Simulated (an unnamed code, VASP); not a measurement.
## BaTiO3: VASP beside the unnamed code

Aim: how closely do two programs agree when they are given the same cell, functional and k mesh? The cell is taken from a series of runs on this material, whose earlier steps may have relaxed, scaled, displaced or heated it; both programs get it as it stands.

Calculated with the unnamed code; plane waves, with VASP 6.6.1 beside it; r2SCAN.

### 1. Starting point

Symmetry: P4/mmm, No. 123, tetragonal system. Conventional cell: a = 4.000 Å, b = 4.000 Å, c = 4.018 Å, α = 90.00°, β = 90.00°, γ = 90.00°. Nearest to Ba lie 12 O at 2.83 Å. Nearest to Ti lie 6 O at 2.00 to 2.01 Å. Nearest to O lie 2 Ti at 2.00 Å and 4 Ba at 2.83 Å. Nearest to O lie 2 Ti at 2.01 Å and 4 Ba at 2.83 Å. Farther neighbours and most contacts between anions are not listed.

Structure file:

```
Ba Ti O
1.0
     3.99980    0.00000    0.00000
     0.00000    3.99980    0.00000
     0.00000    0.00000    4.01800
Ba Ti O
1 1 3
Cartesian
  0.0000 0.0000 0.0000
  1.9999 1.9999 2.0090
  0.0000 1.9999 2.0090
  1.9999 0.0000 2.0090
  1.9999 1.9999 0.0000
```

### 2. VASP: dielectric response, r2SCAN

The response to a field tests empty states and converges slowly with the mesh.

Lines of VASP's logs that name or quote its potential files are left out.

Input file INCAR:

```
SYSTEM = BaTiO3
PREC = Accurate
ENCUT = 580
EDIFF = 1E-08
NELM = 200
ISMEAR = 0
SIGMA = 0.01
LREAL = .FALSE.
ALGO = All
METAGGA = R2SCAN
LASPH = .TRUE.
NBANDS = 26
LORBIT = 11
LWAVE = .FALSE.
LCHARG = .FALSE.
ISIF = 2
LCALCEPS = .TRUE.
LPEAD = .TRUE.
GGA_COMPAT = .FALSE.
EFERMI = MIDGAP
LMIXTAU = .TRUE.
KPAR = 2
ISEARCH = 1
```

Input file POSCAR:

```
BaTiO3
1.0
    3.9998000000      0.0000000000      0.0000000000
    0.0000000000      3.9998000000      0.0000000000
    0.0000000000      0.0000000000      4.0180000000
Ba Ti O
1 1 3
Direct
    0.0000000000      0.0000000000      0.0000000000
    0.5000000000      0.5000000000      0.5000000000
    0.0000000000      0.5000000000      0.5000000000
    0.5000000000      0.0000000000      0.5000000000
    0.5000000000      0.5000000000      0.0000000000
```

Input file KPOINTS:

```
Automatic mesh
0
Gamma
6 6 6
0 0 0
```

The projector-augmented-wave data sets are Ba_sv, Ti_sv and O (PBE family, release 64).

Started as:

```
mpirun -np 2 vasp_std
```

Numbers of over 12 decimals in the logs are rounded to 6 here.

The log of the run:

```text
[banner, memory and clock lines left out]
running    2 mpi-ranks, on    1 nodes
 distrk:  each k-point on    1 cores,    2 groups
 distr:  one band on    1 cores,    1 groups

 POSCAR found type information on POSCAR BaTiO
 POSCAR found :  3 types and       5 ions
|                                                                             |
|               ----> ADVICE to this user running VASP <----                  |
|                                                                             |
|     You enforced a specific xc type in the INCAR file but a different       |
|     [... a line on the potential file left out ...]
|     I HOPE YOU KNOW WHAT YOU ARE DOING!                                     |
|                                                                             |

 LDA part: xc-table for (None), standard interpolation
 POSCAR, INCAR and KPOINTS ok, starting setup
 FFT: planning ... GRIDC
 FFT: planning ... GRID_SOFT
 FFT: planning ... GRID
 WAVECAR not read
 entering main loop
       N       E                     dE             d eps       ncg     rms           ort
DAV:   1     0.436336293697E+03    0.43634E+03   -0.23543E+04  1040   0.191E+03
DAV:   2    -0.434554913390E+02   -0.47979E+03   -0.46456E+03  1040   0.490E+02
DAV:   3    -0.946593914299E+02   -0.51204E+02   -0.50242E+02  1040   0.150E+02
[... 3 lines left out ...]
 gam= 0.000 g(H,U,f)=  0.924E+02 0.125E+02 0.000E+00 ort(H,U,f) = 0.000E+00 0.000E+00 0.000E+00
 gam= 0.000 trial= 0.400  step=  0.2872 mean=  0.4000
CGA:   7    -0.696474740333E+02   -0.15107E+02   -0.15061E+02  1040   0.120E+02  -0.336E+00
 gam= 0.114 g(H,U,f)=  0.957E+01 0.243E+01 0.000E+00 ort(H,U,f) =-0.728E+01 0.695E+01 0.000E+00
 gam= 0.114 trial= 0.389  step=  0.5263 mean=  0.3887
CGA:   8    -0.726869209899E+02   -0.30394E+01   -0.31485E+01  1040   0.543E+01  -0.138E+01
 gam= 0.453 g(H,U,f)=  0.530E+01 0.134E+00 0.000E+00 ort(H,U,f) =-0.201E+01 0.624E+00 0.000E+00
 gam= 0.453 trial= 0.402  step=  0.4216 mean=  0.4025
CGA:   9    -0.736948722911E+02   -0.10080E+01   -0.10134E+01  1040   0.210E+01  -0.280E+00
 gam= 0.387 g(H,U,f)=  0.188E+01 0.220E+00 0.000E+00 ort(H,U,f) = 0.587E+00-0.867E+00 0.000E+00
 gam= 0.387 trial= 0.404  step=  0.3138 mean=  0.4044
CGA:  10    -0.740062180182E+02   -0.31135E+00   -0.31287E+00  1040   0.717E+00   0.164E-01
 gam= 0.341 g(H,U,f)=  0.613E+00 0.104E+00 0.000E+00 ort(H,U,f) = 0.106E+00-0.894E-01 0.000E+00
 gam= 0.341 trial= 0.395  step=  0.3887 mean=  0.3953
CGA:  11    -0.741465998814E+02   -0.14038E+00   -0.14042E+00  1040   0.318E+00   0.546E-02
 gam= 0.443 g(H,U,f)=  0.305E+00 0.128E-01 0.000E+00 ort(H,U,f) =-0.155E-01 0.209E-01 0.000E+00
 gam= 0.443 trial= 0.395  step=  0.3509 mean=  0.3947
CGA:  12    -0.742027313482E+02   -0.56131E-01   -0.56137E-01  1040   0.938E-01   0.831E-04
 gam= 0.295 g(H,U,f)=  0.905E-01 0.332E-02 0.000E+00 ort(H,U,f) =-0.106E-01 0.107E-01 0.000E+00
 gam= 0.295 trial= 0.390  step=  0.4066 mean=  0.3903
CGA:  13    -0.742218088466E+02   -0.19077E-01   -0.19079E-01  1040   0.473E-01  -0.876E-04
 gam= 0.504 g(H,U,f)=  0.426E-01 0.463E-02 0.000E+00 ort(H,U,f) =-0.538E-02 0.529E-02 0.000E+00
 gam= 0.504 trial= 0.392  step=  0.4444 mean=  0.3919
CGA:  14    -0.742323056610E+02   -0.10497E-01   -0.10491E-01  1040   0.200E-01   0.138E-03
 gam= 0.424 g(H,U,f)=  0.192E-01 0.792E-03 0.000E+00 ort(H,U,f) =-0.238E-02 0.252E-02 0.000E+00
 gam= 0.424 trial= 0.397  step=  0.3962 mean=  0.3972
CGA:  15    -0.742362852484E+02   -0.39796E-02   -0.39796E-02  1040   0.855E-02   0.424E-04
 gam= 0.427 g(H,U,f)=  0.824E-02 0.306E-03 0.000E+00 ort(H,U,f) = 0.401E-03-0.358E-03 0.000E+00
 gam= 0.427 trial= 0.397  step=  0.4747 mean=  0.3971
CGA:  16    -0.742383174656E+02   -0.20322E-02   -0.20333E-02  1040   0.431E-02  -0.195E-04
 gam= 0.504 g(H,U,f)=  0.420E-02 0.109E-03 0.000E+00 ort(H,U,f) =-0.477E-04 0.282E-04 0.000E+00
 gam= 0.504 trial= 0.405  step=  0.4177 mean=  0.4048
CGA:  17    -0.742392144857E+02   -0.89702E-03   -0.89715E-03  1040   0.175E-02  -0.862E-05
 gam= 0.407 g(H,U,f)=  0.173E-02 0.277E-04 0.000E+00 ort(H,U,f) =-0.283E-04 0.197E-04 0.000E+00
 gam= 0.407 trial= 0.406  step=  0.4583 mean=  0.4061
CGA:  18    -0.742396155750E+02   -0.40109E-03   -0.40111E-03  1040   0.867E-03  -0.473E-06
 gam= 0.494 g(H,U,f)=  0.841E-03 0.259E-04 0.000E+00 ort(H,U,f) =-0.195E-04 0.190E-04 0.000E+00
 gam= 0.494 trial= 0.411  step=  0.4357 mean=  0.4113
CGA:  19    -0.742398043706E+02   -0.18880E-03   -0.18886E-03  1040   0.337E-03  -0.564E-05
 gam= 0.388 g(H,U,f)=  0.326E-03 0.102E-04 0.000E+00 ort(H,U,f) =-0.112E-04 0.554E-05 0.000E+00
 gam= 0.388 trial= 0.414  step=  0.4287 mean=  0.4138
[...]
steps along line     -0.38681E-04   0.38681E-04   0.38681E+00   0.87031E+00   0.58021E+00   0.19582E+01   0.13055E+01
  energies along line   0.14396E-12  -0.14396E-12  -0.30072E-08  -0.55347E-08  -0.41587E-08  -0.46757E-08  -0.61755E-08
  final corrected         step=  0.9975 harm=  0.5208 4th-ord=  0.9975
  steps along line     -0.38681E-04   0.38681E-04   0.38681E+00   0.87031E+00   0.58021E+00   0.19582E+01   0.13055E+01   0.12429E+01   0.12430E+01
[...]
p_tot=( -0.480E+02 -0.480E+02 -0.482E+02 )
dp_tot=(  0.608E-07 -0.376E-06  0.175E-01 )  diag[e(oo)]=(    ---      ---    5.93358 )
 gam= 0.749 g(H,U,f)=  0.185E-04 0.000E+00 0.000E+00 ort(H,U,f) =-0.119E-06 0.000E+00 0.000E+00
 gam= 0.749 trial= 0.499  step=  0.3150 mean=  0.4989
 p_tot=( -0.480E+02 -0.480E+02 -0.482E+02 )
dp_tot=(  0.312E-07 -0.310E-06  0.172E-01 )  diag[e(oo)]=(    ---      ---    5.83840 )
CGA:   6    -0.742400204809E+02   -0.29021E-05   -0.29063E-05  1040   0.579E-05   0.483E-07
 p_tot=( -0.480E+02 -0.480E+02 -0.482E+02 )
dp_tot=(  0.576E-07 -0.337E-06  0.175E-01 )  diag[e(oo)]=(    ---      ---    5.91581 )
 gam= 0.312 g(H,U,f)=  0.579E-05 0.000E+00 0.000E+00 ort(H,U,f) = 0.483E-07 0.000E+00 0.000E+00
 gam= 0.312 trial= 0.480  step=  0.4365 mean=  0.4805
 p_tot=( -0.480E+02 -0.480E+02 -0.482E+02 )
dp_tot=(  0.552E-07 -0.335E-06  0.174E-01 )  diag[e(oo)]=(    ---      ---    5.90873 )
CGA:   7    -0.742400217476E+02   -0.12667E-05   -0.12679E-05  1040   0.294E-05   0.525E-07
 p_tot=( -0.480E+02 -0.480E+02 -0.482E+02 )
dp_tot=(  0.192E-07 -0.300E-06  0.176E-01 )  diag[e(oo)]=(    ---      ---    5.94871 )
 gam= 0.508 g(H,U,f)=  0.294E-05 0.000E+00 0.000E+00 ort(H,U,f) = 0.525E-07 0.000E+00 0.000E+00
 gam= 0.508 trial= 0.476  step=  0.5073 mean=  0.4761
 p_tot=( -0.480E+02 -0.480E+02 -0.482E+02 )
dp_tot=(  0.168E-07 -0.298E-06  0.176E-01 )  diag[e(oo)]=(    ---      ---    5.95133 )
CGA:   8    -0.742400224996E+02   -0.75198E-06   -0.75269E-06  1040   0.229E-05  -0.492E-07
 p_tot=( -0.480E+02 -0.480E+02 -0.482E+02 )
dp_tot=(  0.612E-07 -0.344E-06  0.177E-01 )  diag[e(oo)]=(    ---      ---    5.98339 )
 gam= 0.779 g(H,U,f)=  0.229E-05 0.000E+00 0.000E+00 ort(H,U,f) =-0.492E-07 0.000E+00 0.000E+00
 gam= 0.779 trial= 0.479  step=  0.3604 mean=  0.4792
 p_tot=( -0.480E+02 -0.480E+02 -0.482E+02 )
dp_tot=(  0.502E-07 -0.332E-06  0.177E-01 )  diag[e(oo)]=(    ---      ---    5.97544 )
CGA:   9    -0.742400229047E+02   -0.40510E-06   -0.40591E-06  1040   0.127E-05   0.129E-07
 p_tot=( -0.480E+02 -0.480E+02 -0.482E+02 )
dp_tot=(  0.534E-07 -0.348E-06  0.177E-01 )  diag[e(oo)]=(    ---      ---    5.99259 )
 gam= 0.554 g(H,U,f)=  0.127E-05 0.000E+00 0.000E+00 ort(H,U,f) = 0.129E-07 0.000E+00 0.000E+00
 gam= 0.554 trial= 0.467  step=  0.4665 mean=  0.4673
 p_tot=( -0.480E+02 -0.480E+02 -0.482E+02 )
dp_tot=(  0.534E-07 -0.348E-06  0.177E-01 )  diag[e(oo)]=(    ---      ---    5.99256 )
CGA:  10    -0.742400232024E+02   -0.29773E-06   -0.29780E-06  1040   0.801E-06   0.282E-07
 p_tot=( -0.480E+02 -0.480E+02 -0.482E+02 )
dp_tot=(  0.240E-07 -0.311E-06  0.178E-01 )  diag[e(oo)]=(    ---      ---    6.00279 )
 gam= 0.631 g(H,U,f)=  0.801E-06 0.000E+00 0.000E+00 ort(H,U,f) = 0.282E-07 0.000E+00 0.000E+00
 gam= 0.631 trial= 0.467  step=  0.3902 mean=  0.4672
 p_tot=( -0.480E+02 -0.480E+02 -0.482E+02 )
dp_tot=(  0.289E-07 -0.318E-06  0.178E-01 )  diag[e(oo)]=(    ---      ---    6.00110 )
CGA:  11    -0.742400233630E+02   -0.16062E-06   -0.15982E-06  1040   0.473E-06  -0.187E-07
 p_tot=( -0.480E+02 -0.480E+02 -0.482E+02 )
dp_tot=(  0.471E-07 -0.336E-06  0.178E-01 )  diag[e(oo)]=(    ---      ---    6.00685 )
 gam= 0.590 g(H,U,f)=  0.473E-06 0.000E+00 0.000E+00 ort(H,U,f) =-0.187E-07 0.000E+00 0.000E+00
 gam= 0.590 trial= 0.460  step=  0.3238 mean=  0.4595
 p_tot=( -0.480E+02 -0.480E+02 -0.482E+02 )
dp_tot=(  0.417E-07 -0.330E-06  0.178E-01 )  diag[e(oo)]=(    ---      ---    6.00516 )
CGA:  12    -0.742400234383E+02   -0.75278E-07   -0.74743E-07  1040   0.200E-06  -0.541E-08
 p_tot=( -0.480E+02 -0.480E+02 -0.482E+02 )
dp_tot=(  0.501E-07 -0.344E-06  0.178E-01 )  diag[e(oo)]=(    ---      ---    6.00765 )
 gam= 0.422 g(H,U,f)=  0.200E-06 0.000E+00 0.000E+00 ort(H,U,f) =-0.541E-08 0.000E+00 0.000E+00
 gam= 0.422 trial= 0.446  step=  0.3743 mean=  0.4460
 p_tot=( -0.480E+02 -0.480E+02 -0.482E+02 )
dp_tot=(  0.488E-07 -0.341E-06  0.178E-01 )  diag[e(oo)]=(    ---      ---    6.00725 )
CGA:  13    -0.742400234745E+02   -0.36227E-07   -0.36920E-07  1040   0.110E-06   0.167E-07
 p_tot=( -0.480E+02 -0.480E+02 -0.482E+02 )
dp_tot=(  0.374E-07 -0.328E-06  0.178E-01 )  diag[e(oo)]=(    ---      ---    6.00891 )
 gam= 0.551 g(H,U,f)=  0.110E-06 0.000E+00 0.000E+00 ort(H,U,f) = 0.167E-07 0.000E+00 0.000E+00
 gam= 0.551 trial= 0.439  step=  0.3943 mean=  0.4388
 p_tot=( -0.480E+02 -0.480E+02 -0.482E+02 )
dp_tot=(  0.386E-07 -0.329E-06  0.178E-01 )  diag[e(oo)]=(    ---      ---    6.00874 )
CGA:  14    -0.742400234979E+02   -0.23402E-07   -0.23478E-07  1040   0.774E-07  -0.104E-08
 p_tot=( -0.480E+02 -0.480E+02 -0.482E+02 )
dp_tot=(  0.406E-07 -0.332E-06  0.178E-01 )  diag[e(oo)]=(    ---      ---    6.01017 )
 gam= 0.704 g(H,U,f)=  0.774E-07 0.000E+00 0.000E+00 ort(H,U,f) =-0.104E-08 0.000E+00 0.000E+00
 gam= 0.704 trial= 0.434  step=  0.5208 mean=  0.4344
 p_tot=( -0.480E+02 -0.480E+02 -0.482E+02 )
dp_tot=(  0.410E-07 -0.333E-06  0.178E-01 )  diag[e(oo)]=(    ---      ---    6.01045 )
CGA:  15    -0.742400235172E+02   -0.19247E-07   -0.19953E-07  1040   0.784E-07  -0.129E-07
 p_tot=( -0.480E+02 -0.480E+02 -0.482E+02 )
dp_tot=(  0.448E-07 -0.340E-06  0.178E-01 )  diag[e(oo)]=(    ---      ---    6.01172 )
 gam= 1.014 g(H,U,f)=  0.784E-07 0.000E+00 0.000E+00 ort(H,U,f) =-0.129E-07 0.000E+00 0.000E+00
 gam= 1.014 trial= 0.443  step=  0.3630 mean=  0.4430
 p_tot=( -0.480E+02 -0.480E+02 -0.482E+02 )
dp_tot=(  0.441E-07 -0.339E-06  0.178E-01 )  diag[e(oo)]=(    ---      ---    6.01149 )
CGA:  16    -0.742400235288E+02   -0.11626E-07   -0.11860E-07  1040   0.430E-07   0.561E-08
 p_tot=( -0.480E+02 -0.480E+02 -0.482E+02 )
dp_tot=(  0.395E-07 -0.335E-06  0.178E-01 )  diag[e(oo)]=(    ---      ---    6.01166 )
 gam= 0.548 g(H,U,f)=  0.430E-07 0.000E+00 0.000E+00 ort(H,U,f) = 0.561E-08 0.000E+00 0.000E+00
 gam= 0.548 trial= 0.435  step=  0.2951 mean=  0.4350
 p_tot=( -0.480E+02 -0.480E+02 -0.482E+02 )
dp_tot=(  0.410E-07 -0.336E-06  0.178E-01 )  diag[e(oo)]=(    ---      ---    6.01160 )
CGA:  17    -0.742400235353E+02   -0.64792E-08   -0.67965E-08  1040   0.183E-07   0.685E-08
 p_tot=( -0.480E+02 -0.480E+02 -0.482E+02 )
dp_tot=(  0.405E-07 -0.336E-06  0.178E-01 )  diag[e(oo)]=(    ---      ---    6.01129 )
 gam= 0.427 g(H,U,f)=  0.183E-07 0.000E+00 0.000E+00 ort(H,U,f) = 0.685E-08 0.000E+00 0.000E+00
 gam= 0.427 trial= 0.421  step=  0.5509 mean=  0.4210
 final diagonalization full
 p_tot=( -0.480E+02 -0.480E+02 -0.482E+02 )
dp_tot=(  0.403E-07 -0.336E-06  0.178E-01 )  diag[e(oo)]=(    ---      ---    6.01120 )
   1 F= -.74240024E+02 E0= -.74240024E+02  d E =0.000000E+00
```

Hardware: 2 MPI ranks of Intel Xeon Platinum 8259CL at 2.50GHz (Skylake/Cascade Lake), shared host.

OUTCAR, selected parts (step 2):

```text
ion  position               nearest neighbor table
   1  0.000  0.000  0.000-   5 2.83   5 2.83   5 2.83   5 2.83   4 2.83   3 2.83   4 2.83   3 2.83
                             4 2.83   3 2.83   4 2.83   3 2.83   2 3.47   2 3.47   2 3.47   2 3.47
   2  0.500  0.500  0.500-   3 2.00   4 2.00   4 2.00   3 2.00   5 2.01   5 2.01   1 3.47   1 3.47
                             1 3.47   1 3.47   1 3.47   1 3.47   1 3.47   1 3.47
   3  0.000  0.500  0.500-   2 2.00   2 2.00   1 2.83   1 2.83   1 2.83   1 2.83
   4  0.500  0.000  0.500-   2 2.00   2 2.00   1 2.83   1 2.83   1 2.83   1 2.83
   5  0.500  0.500  0.000-   2 2.01   2 2.01   1 2.83   1 2.83   1 2.83   1 2.83

  LATTYP: Found a simple tetragonal cell.
 ALAT       =     3.9998000000
 C/A-ratio  =     1.0045502275

 Subroutine GETGRP returns: Found 16 space group operations
 (whereof 16 operations were pure point group operations)

The static configuration has the point symmetry D_4h.

 Found     40 irreducible k-points:

   k-points           NKPTS =     40   k-points in BZ     NKDIM =     40   number of bands    NBANDS=     26

   dimension x,y,z NGX =    32 NGY =   32 NGZ =   32
   dimension x,y,z NGXF=    64 NGYF=   64 NGZF=   64

   ENCUT  =  580.0 eV  42.63 Ry    6.53 a.u.   7.85  7.85  7.89*2*pi/ulx,y,z

   NELECT =      40.0000    total number of electrons

 k-points in reciprocal lattice and weights: Automatic mesh
   0.00000000  0.00000000  0.00000000       0.005
   0.16666667  0.00000000  0.00000000       0.019
   0.33333333  0.00000000  0.00000000       0.019
   0.50000000  0.00000000  0.00000000       0.009
   0.16666667  0.16666667  0.00000000       0.019
   0.33333333  0.16666667  0.00000000       0.037
   0.50000000  0.16666667  0.00000000       0.019
   0.33333333  0.33333333  0.00000000       0.019
   0.50000000  0.33333333  0.00000000       0.019
[...]
0.50000000  0.33333333  0.50000000       0.019
   0.50000000  0.50000000  0.50000000       0.005

 average (electrostatic) potential at core
       1 -37.9862       2 -81.7280       3 -73.3258       4 -73.3258       5 -73.2978

            Ionic dipole moment: p[ion]=(   -47.99760   -47.99760   -48.21600 ) |e| Angst

 Total electronic dipole moment: p[elc]=(    -0.00000    -0.00000     0.01780 ) |e| Angst

 MACROSCOPIC STATIC DIELECTRIC TENSOR (including local field effects)
 ------------------------------------------------------
           6.028512     0.000000     0.000000
           0.000000     6.028512     0.000000
           0.000000    -0.000000     6.011200
 ------------------------------------------------------

 PIEZOELECTRIC TENSOR (including local field effects) (C/m^2)
          XX          YY          ZZ          XY          YZ          ZX
  --------------------------------------------------------------------------------
  x     0.00000     0.00000     0.00000     0.00000     0.00000     0.00000
  y     0.00000     0.00000     0.00000     0.00000     0.00000     0.00000
  z     0.00000     0.00000     0.00000     0.00000     0.00000     0.00000

 BORN EFFECTIVE CHARGES (including local field effects) (in |e|, cummulative output)
 ---------------------------------------------------------------------------------
 ion    1
    1     2.72843     0.00000     0.00000
    2     0.00000     2.72843     0.00000
    3     0.00000     0.00000     2.70195
 ion    2
    1     7.23487     0.00000     0.00000
    2     0.00000     7.23487     0.00000
    3     0.00000     0.00000     7.16970
 ion    3
    1    -5.73488     0.00000     0.00000
    2     0.00000    -2.10703     0.00000
    3     0.00000     0.00000    -2.08873
 ion    4
    1    -2.10703     0.00000     0.00000
    2     0.00000    -5.73488     0.00000
    3     0.00000     0.00000    -2.08873
 ion    5
    1    -2.12140     0.00000     0.00000
    2     0.00000    -2.12140     0.00000
    3     0.00000     0.00000    -5.69419

  Total        0.2325511      0.2325511     -0.1300619      0.0000000      0.0000000      0.0000000
  in kB        5.7961881      5.7961881     -3.2417101      0.0000000      0.0000000      0.0000000
  external PRESSURE =       2.7835554 kB  Pullay stress =       0.0000000 kB

  energy-cutoff  :      580.00
  volume of cell :       64.28
      direct lattice vectors                 reciprocal lattice vectors
     3.999800000  0.000000000  0.000000000     0.250012501  0.000000000  0.000000000
     0.000000000  3.999800000  0.000000000     0.000000000  0.250012501  0.000000000
     0.000000000  0.000000000  4.018000000     0.000000000  0.000000000  0.248880040

 POSITION                                       TOTAL-FORCE (eV/Angst)
 -----------------------------------------------------------------------------------
      0.00000      0.00000      0.00000         0.000000      0.000000      0.000000
      1.99990      1.99990      2.00900         0.000000      0.000000      0.000000
      0.00000      1.99990      2.00900         0.000000      0.000000      0.000000
      1.99990      0.00000      2.00900         0.000000      0.000000      0.000000
      1.99990      1.99990      0.00000         0.000000      0.000000      0.000000
 -----------------------------------------------------------------------------------
    total drift:                                0.000000     -0.000000     -0.000000
```

This run has no spin polarisation, so a moment on Ti, if there is one, isn't seen. Energies printed during the response cycles are not total energies of the cell. Harder data sets than Ba_sv exist (the GW ones), and pressures, volumes and forces can shift noticeably with them.

### A check: the field's strength, and how tightly its response was converged

The log of VASP's dielectric run in step 2 has this warning:

```text
 -----------------------------------------------------------------------------
|                                                                             |
|           W    W    AA    RRRRR   N    N  II  N    N   GGGG   !!!           |
|           W    W   A  A   R    R  NN   N  II  NN   N  G    G  !!!           |
|           W    W  A    A  R    R  N N  N  II  N N  N  G       !!!           |
|           W WW W  AAAAAA  RRRRR   N  N N  II  N  N N  G  GGG   !            |
|           WW  WW  A    A  R   R   N   NN  II  N   NN  G    G                |
|           W    W  A    A  R    R  N    N  II  N    N   GGGG   !!!           |
|                                                                             |
|     One or more components of EFIELD_PEAD are too large for comfort. In     |
|     all probability, you are too near to the onset of Zener tunneling.      |
|                                                                             |
|          e |E dot A_1| =  0.04000 > 1/10, E_g/N_1 =  0.03532                |
|          e |E dot A_2| =  0.00000 > 1/10, E_g/N_2 =  0.03532                |
|          e |E dot A_3| =  0.00000 > 1/10, E_g/N_3 =  0.03532                |
|                                                                             |
|     Possible SOLUTIONS:                                                     |
|      ) Choose a smaller electric field.                                     |
|      ) Use a less dense grid of k-points.                                   |
|                                                                             |
 -----------------------------------------------------------------------------
```

A finite field only has a stable state while its potential drop over the cells that the k mesh samples stays well below the gap. This field is past VASP's margin for that.

The rerun applies a weaker field. A weak field changes the energy so little that EDIFF has to be far tighter too. Changes to INCAR:

```diff
-EDIFF = 1E-08
+EDIFF = 1E-11
-NELM = 200
+NELM = 500
+EFIELD_PEAD = 0.002 0.002 0.002
```

VASP rounds the bands to 28 for these ranks. The runs side by side:

| run | field (eV/Å) | Born charge xx of the first Ba (e) | Born charge zz of the first Ba (e) | Born charge zz of the first Ti (e) | Born charge xx of the first O (e) |
| --- | --- | --- | --- | --- | --- |
| first run | 0.01 | 2.728 | 2.702 | 7.170 | -5.735 |
| tighter thresholds | 0.01 | 2.717 | 2.714 | 7.152 | -5.740 |
| test | 0.004 | 2.719 | 2.714 | 7.150 | -5.739 |
| rerun | 0.002 | 2.716 | 2.715 | 7.146 | -5.753 |

The last two rows agree within 0.014 e, so these results are converged in this setting to about that. The warning on the field is gone from the rerun's log. The first run was on 2 MPI ranks of Intel Xeon Platinum 8259CL at 2.50GHz (Skylake/Cascade Lake), shared host. The new runs used another build of VASP 6.6.1, on 8 MPI ranks of AMD EPYC (Zen 4) in a virtual machine, shared host.

The Born charge xx of the first Ba goes from 2.728 to 2.716 e (-0.5 %) and the Born charge zz of the first Ba goes from 2.702 to 2.715 e (+0.5 %). The second row already has most of that change, so it comes mainly from how the first run was converged. The other numbers above are still those of the first settings.

[end of part 1 of 2]

[Lines on the potential files, build, host, timing and source positions are cut from VASP's logs without a mark.]

[Logs are printed without paths, hosts, clocks, repeated set-up lines and the standing remarks that a program may print on its own settings, such as how far it seeks lower states.]

[Hosts, paths, dates, database ids (printed as entryN), source tags and the programs' standing remarks are cut or masked in the printed files.]

[VASP runs that did not converge can be left out without a line of their own.]
